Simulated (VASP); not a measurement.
# B5W (P4/mmm) in VASP: a series of runs, part 2 of 2

VASP 6.6.1. The steps go on from the part before.

## 4. Single point, PBE

This run uses another cell than the first one, of 8.72 Å³/atom, 0.994 times its volume.

INCAR reads:

```
PREC = Accurate
ENCUT = 520
EDIFF = 1E-6
ISMEAR = 0
SIGMA = 0.1
LREAL = F
LASPH = T
NELM = 60
ALGO = Normal
ISIF = 2
LWAVE = F
LCHARG = F
GGA = PE
NBANDS = 24
```

KPOINTS reads:

```
regular mesh
0
Gamma
  6 6 4
```

POSCAR reads:

```
B5W
1.0
    2.9513655910      0.0000000000      0.0000000000
    0.0000000000      2.9513655910      0.0000000000
    0.0000000000      0.0000000000      6.0075106587
B W
5 1
Direct
    0.5000000000      0.5000000000      0.7042866246
    0.5000000000      0.5000000000      0.2957133754
    0.5000000000      0.0000000000      0.5000000000
    0.0000000000      0.5000000000      0.5000000000
    0.5000000000      0.5000000000      0.0000000000
    0.0000000000      0.0000000000      0.0000000000
```

Potentials or basis: VASP PAW PBE potentials, release 64 (B, W_sv).

Command:

```bash
cat potpaw_PBE.64/B/POTCAR potpaw_PBE.64/W_sv/POTCAR > POTCAR
mpirun -np 1 vasp_std > vasp.out
```

OUTCAR:

```text
PREC = Accurate
   ENCUT = 520
   EDIFF = 1E-6
   ISMEAR = 0
   LREAL = F
   LASPH = T
   NELM = 60
   ISIF = 2
   GGA = PE

 ion  position               nearest neighbor table
   1  0.500  0.500  0.704-   5 1.78   4 1.92   3 1.92   3 1.92   4 1.92   6 2.74   6 2.74   6 2.74
                             6 2.74
   2  0.500  0.500  0.296-   5 1.78   4 1.92   3 1.92   3 1.92   4 1.92   6 2.74   6 2.74   6 2.74
                             6 2.74
   3  0.500  0.000  0.500-   1 1.92   2 1.92   1 1.92   2 1.92   4 2.09   4 2.09   4 2.09   4 2.09

[... 862 lines left out ...]
  Total        0.0781754      0.0781754     -0.0895875      0.0000000      0.0000000     -0.0000000
  in kB        2.3935372      2.3935372     -2.7429472      0.0000000      0.0000000     -0.0000000
  external PRESSURE =       0.6813757 kB  Pullay stress =       0.0000000 kB

 VOLUME and BASIS-vectors are now :
 -----------------------------------------------------------------------------
  energy-cutoff  :      520.00
  volume of cell :       52.33
      direct lattice vectors                 reciprocal lattice vectors
     2.951365591  0.000000000  0.000000000     0.338826204  0.000000000  0.000000000
     0.000000000  2.951365591  0.000000000     0.000000000  0.338826204  0.000000000
     0.000000000  0.000000000  6.007510659     0.000000000  0.000000000  0.166458298

 POSITION                                       TOTAL-FORCE (eV/Angst)
 -----------------------------------------------------------------------------------
      1.47568      1.47568      4.23101        -0.000000     -0.000000     -0.020457
      1.47568      1.47568      1.77650        -0.000000      0.000000      0.020457
      1.47568      0.00000      3.00376         0.000000      0.000000      0.000000
      0.00000      1.47568      3.00376         0.000000      0.000000      0.000000
      1.47568      1.47568      0.00000         0.000000      0.000000      0.000000
      0.00000      0.00000      0.00000         0.000000      0.000000      0.000000
 -----------------------------------------------------------------------------------
    total drift:                                0.000000      0.000000      0.000000

  FREE ENERGIE OF THE ION-ELECTRON SYSTEM (eV)
  ---------------------------------------------------
  free  energy   TOTEN  =       -41.2688246140 eV

  energy  without entropy=      -41.2601838054  energy(sigma->0) =      -41.26450421
```

stdout:

```text
POSCAR found type information on POSCAR B W
 POSCAR found :  2 types and       6 ions
 scaLAPACK will be used
 LDA part: xc-table for (Slater+PW92), standard interpolation
 POSCAR, INCAR and KPOINTS ok, starting setup
 FFT: planning ... GRIDC
 FFT: planning ... GRID_SOFT
 FFT: planning ... GRID
 WAVECAR not read
 entering main loop
```

Run time: 17 s. Hardware: 1 thread of Intel Xeon 6975P-C (Granite Rapids), shared host; peak memory 0.18 GiB.

What came out:

```
Free energy   : -41.2688 eV
Pressure      : 0.1 GPa
Largest force : 0.020 eV/Å
```

Forces on the atoms (eV/Å):
```
B    0.000  0.000 -0.020
B    0.000  0.000  0.020
B    0.000  0.000  0.000
B    0.000  0.000  0.000
B    0.000  0.000  0.000
W    0.000  0.000  0.000
```

Caveat: spin-orbit coupling is left out, which moves the levels of the heavy elements.

## 5. Relaxation of cell and atoms, PBE

This run uses another cell than the first one, of 11.27 Å³/atom, 1.284 times its volume.

INCAR reads:

```
SYSTEM = B5W
PREC = Accurate
ENCUT = 600
EDIFF = 1E-6
ISMEAR = 0
SIGMA = 0.1
LREAL = .False.
LASPH = .True.
NELM = 100
ALGO = Normal
ISIF = 3
LWAVE = .False.
LCHARG = .False.
GGA = PE
IBRION = 2
NSW = 90
EDIFFG = -0.04
```

KPOINTS reads:

```
regular mesh
0
Gamma
  4 4 4
  0 0 0
```

POSCAR reads:

```
B5W
1.0
    4.0119715100      0.0000000000      0.0000000000
    0.0000000000      4.0119715100      0.0000000000
    0.0000000000      0.0000000000      4.2000559700
B W
5 1
Direct
    0.5000000000      0.5000000000      0.6654366200
    0.5000000000      0.5000000000      0.3345633800
    0.5000000000      0.0000000000      0.5000000000
    0.0000000000      0.5000000000      0.5000000000
    0.5000000000      0.5000000000      0.0000000000
    0.0000000000      0.0000000000      0.0000000000
```

Potentials or basis: VASP PAW PBE potentials, release 64 (B, W_sv).

Command:

```bash
cat potpaw_PBE.64/B/POTCAR potpaw_PBE.64/W_sv/POTCAR > POTCAR
mpirun -np 1 vasp_std > vasp.out
```

OUTCAR:

```text
SYSTEM = B5W
   PREC = Accurate
   ENCUT = 600
   EDIFF = 1E-6
   ISMEAR = 0
   LREAL = .False.
   LASPH = .True.
   NELM = 100
   ISIF = 3
   GGA = PE
   IBRION = 2
   NSW = 90
   EDIFFG = -0.04

 ion  position               nearest neighbor table
   1  0.500  0.500  0.665-   2 1.39   5 1.41   4 2.12   3 2.12   3 2.12   4 2.12
   2  0.500  0.500  0.335-   1 1.39   5 1.41   4 2.12   3 2.12   3 2.12   4 2.12
   3  0.500  0.000  0.500-   1 2.12   2 2.12   1 2.12   2 2.12
   4  0.000  0.500  0.500-   1 2.12   2 2.12   1 2.12   2 2.12
   5  0.500  0.500  0.000-   1 1.41   2 1.41
   6  0.000  0.000  0.000-

  LATTYP: Found a simple tetragonal cell.
 ALAT       =     4.0119715100
 C/A-ratio  =     1.0468808065

  Lattice vectors:

 A1 = (   4.0119715100,   0.0000000000,   0.0000000000)
 A2 = (   0.0000000000,   4.0119715100,   0.0000000000)
 A3 = (   0.0000000000,   0.0000000000,   4.2000559700)

Analysis of symmetry for initial positions (statically):
=====================================================================
 Subroutine PRICEL returns:
 Original cell was already a primitive cell.

 Routine SETGRP: Setting up the symmetry group for a
 simple tetragonal supercell.

[... 170 lines left out ...]
------------------------ aborting loop because EDIFF is reached ----------------------------------------

  FORCE on cell =-STRESS in cart. coord.  units (eV):
  Direction    XX          YY          ZZ          XY          YZ          ZX
  --------------------------------------------------------------------------------------
  -------------------------------------------------------------------------------------
  Total      -12.5849174    -12.5849174     20.0826142      0.0000000     -0.0000000      0.0000000
  in kB     -298.2566892   -298.2566892    475.9486169      0.0000000     -0.0000000      0.0000000
  external PRESSURE =     -40.1882539 kB  Pullay stress =       0.0000000 kB
[... 101 lines left out ...]
  FREE ENERGIE OF THE ION-ELECTRON SYSTEM (eV)
  ---------------------------------------------------
  free  energy   TOTEN  =       -38.9764954787 eV

  energy  without entropy=      -38.9533839092  energy(sigma->0) =      -38.96493969

[... ionic steps 4 to 8 ...]

--------------------------------------- Ionic step        9  -------------------------------------------

 number of electron      29.0000006 magnetization

------------------------ aborting loop because EDIFF is reached ----------------------------------------
[... 75 lines left out ...]
--------------------------------------- Ionic step       11  -------------------------------------------

 number of electron      29.0000007 magnetization

 Free energy of the ion-electron system (eV)
  ---------------------------------------------------
  ext. energy  EPLUGINS =         0.00000000
  ---------------------------------------------------
  free energy    TOTEN  =       -40.99022608 eV

  energy without entropy =      -40.97554401  energy(sigma->0) =      -40.98288505

 E-fermi :   8.3582     XC(G=0): -12.3321

 val. band max:        8.3526688455   @ k =   0.5000   0.5000   0.2500
 cond. band min:       8.4154599888   @ k =   0.2500   0.0000   0.5000
 fundamental gap:      0.0627911433
 Fermi energy:         8.3581954880

 k-point     1 :       0.0000    0.0000    0.0000
  band No.  band energies     occupation
      1     -66.0524      2.00000
      2     -30.2681      2.00000
      3     -30.2365      2.00000
      4     -30.2365      2.00000
      5      -6.7969      2.00000
      6      -3.6515      2.00000
[... 400 lines left out ...]
  FREE ENERGIE OF THE ION-ELECTRON SYSTEM (eV)
  ---------------------------------------------------
  free  energy   TOTEN  =       -40.9902260830 eV

  energy  without entropy=      -40.9755440078  energy(sigma->0) =      -40.98288505

 reached required accuracy - stopping structural energy minimisation
```

CONTCAR:

```text
B5W
   1.00000000000000
     2.9575126700382017   -0.0000000000000000    0.0000000000000000
    -0.0000000000000000    2.9575126700382017    0.0000000000000000
    -0.0000000000000000   -0.0000000000000000    6.0150114822465390
  B               W
     5     1
Direct
     0.5000000000000000    0.5000000000000000    0.7004857976753645
     0.5000000000000000    0.5000000000000000    0.2995142023246355
     0.5000000000000000    0.0000000000000000    0.5000000000000000
     1.0000000000000000    0.5000000000000000    0.5000000000000000
     0.5000000000000000    0.5000000000000000    0.0000000000000000
     1.0000000000000000    0.0000000000000000    0.0000000000000000

  0.00000000E+00  0.00000000E+00  0.00000000E+00
  0.00000000E+00  0.00000000E+00  0.00000000E+00
  0.00000000E+00  0.00000000E+00  0.00000000E+00
  0.00000000E+00  0.00000000E+00  0.00000000E+00
  0.00000000E+00  0.00000000E+00  0.00000000E+00
  0.00000000E+00  0.00000000E+00  0.00000000E+00
```

It took 2 min on 1 thread of Intel Xeon 6975P-C (Granite Rapids), shared host; peak memory 0.2 GiB.

Results:

| Property | Result |
| --- | --- |
| Free energy | -40.9902 eV |
| Relaxed volume | 8.77 Å³/atom |
| Relaxed cell | a = 2.958 Å, b = 2.958 Å, c = 6.015 Å, α = 90.00°, β = 90.00°, γ = 90.00° |
| Space group after relaxing (to 0.05 Å) | P4/mmm (No. 123) |
| Energy gained by relaxing | 1184.2 meV/atom |
| Ionic steps | 11 |
| Pressure after relaxing | 0.1 GPa |
| Largest force after relaxing | 0.030 eV/Å |

Forces on the atoms (eV/Å):
```
B    0.000  0.000  0.030
B    0.000  0.000 -0.030
B    0.000  0.000  0.000
B    0.000  0.000  0.000
B    0.000  0.000  0.000
W    0.000  0.000  0.000
```

The path:
```
step  energy change (eV)  largest force (eV/Å)  pressure (GPa)  volume (Å³)
   1              0.0000                1.2225           -4.02        67.60
   2             -4.1057                1.3953          -27.18        63.43
   3             -5.0913                0.4188          -27.04        60.26
   4             -7.0821                0.4519            1.06        52.35
   5             -5.8086                0.7697           36.18        47.96
   6             -7.0928                0.3024            3.58        51.91
   7             -7.0720                0.2062            6.42        51.47
   8             -7.0178                0.0617          -10.15        54.96
   9             -7.1042                0.0793           -0.36        52.75
  10             -7.1042                0.0813           -0.23        52.72
  11             -7.1050                0.0295            0.07        52.61
```

Final structure:
```yaml
crystal:
  lattice:
    - [2.95751, 0.00000, 0.00000]
    - [0.00000, 2.95751, 0.00000]
    - [0.00000, 0.00000, 6.01501]
  atoms:
    - { symbol: B, position: [0.50000, 0.50000, 0.70049] }
    - { symbol: B, position: [0.50000, 0.50000, 0.29951] }
    - { symbol: B, position: [0.50000, 0.00000, 0.50000] }
    - { symbol: B, position: [0.00000, 0.50000, 0.50000] }
    - { symbol: B, position: [0.50000, 0.50000, 0.00000] }
    - { symbol: W, position: [0.00000, 0.00000, 0.00000] }
```

Caveat: the k points lie up to 0.53 Å⁻¹ apart in the final cell; the volume moved by over 15 % at a fixed basis, so the end points are rough; the bands computed are all filled at some k points, so no gap is given; spin-orbit coupling is left out, which moves the levels of the heavy elements.

## 6. The runs side by side

| task | cell | k mesh | cutoff (eV) | gap on the mesh (eV) | pressure (GPa) | largest force (eV/Å) |
| --- | --- | --- | --- | --- | --- | --- |
| single point | a = 2.957, b = 2.957, c = 6.021 Å, 6 atoms | 4 × 4 × 4 | 520 | none | 0.1 | 0.02 |
| single point | a = 4.012, b = 4.012, c = 4.200 Å, 6 atoms | 4 × 4 × 4 | 520 | none | -4.0 | 1.22 |
| single point | a = 2.951, b = 2.951, c = 6.008 Å, 6 atoms | 6 × 6 × 4 | 520 | none | 0.1 | 0.02 |
| relaxation of cell and atoms | relaxed from a = 4.012, b = 4.012, c = 4.200 Å, 6 atoms | 4 × 4 × 4 | 600 | - | 0.1 | 0.03 |

Alike in all rows: level PBE; potentials or basis VASP PAW PBE potentials, release 64 (B, W_sv); no spin polarisation; smearing gaussian 0.1 eV.

Caveats: some runs use coarse meshes; spin-orbit coupling is left out, which moves the levels of the heavy elements; forces of over 1 eV/Å act on the atoms, so gaps and moduli don't describe the material at rest (some runs); the volume moved by over 15 % at a fixed basis, so the end points are rough (some runs); the bands computed are all filled at some k points, so no gap is given (some runs).

Absolute energies hang on the potentials; compare differences alone.

Refining the calculation:

There is a warning in the output of one of the VASP runs behind these results (B5W, PBE, 4×4×4 mesh):

```
Your highest band is occupied at some k-points! Unless you are
performing a calculation for an insulator or semiconductor, without
unoccupied bands, you have included TOO FEW BANDS!! Please increase
the parameter NBANDS in file INCAR to ensure that the highest band
is unoccupied at all k-points. It is always recommended to include
a few unoccupied bands to accelerate the convergence of
molecular-dynamics runs (even for insulators or semiconductors),
since the presence of unoccupied bands improves wavefunction
prediction and helps to suppress 'band-crossings'.
```

With 18 bands the highest one wasn't always empty. A run without an empty band can't tell whether further states should be occupied, and if they should, its results are off.

The run was repeated with this line in the INCAR, and nothing else changed:

```
NBANDS = 26
```

The warning no longer appears.

|  | first run | second run |
| --- | --- | --- |
| energy per atom, σ → 0 (eV) | -6.8305 | -6.8304 |
| relaxed volume per atom (Å³) | 8.77 | 8.77 |
| relaxed length of the first cell vector (Å) | 2.958 | 2.959 |
| relaxed length of the third cell vector (Å) | 6.015 | 6.010 |

Here the values hardly move, which could only be known by checking.

Both runs used VASP 6.6.1, the later one in a build with local bug fixes. The second took 134 s on one core of an Intel Xeon 6975P-C, on a shared host.
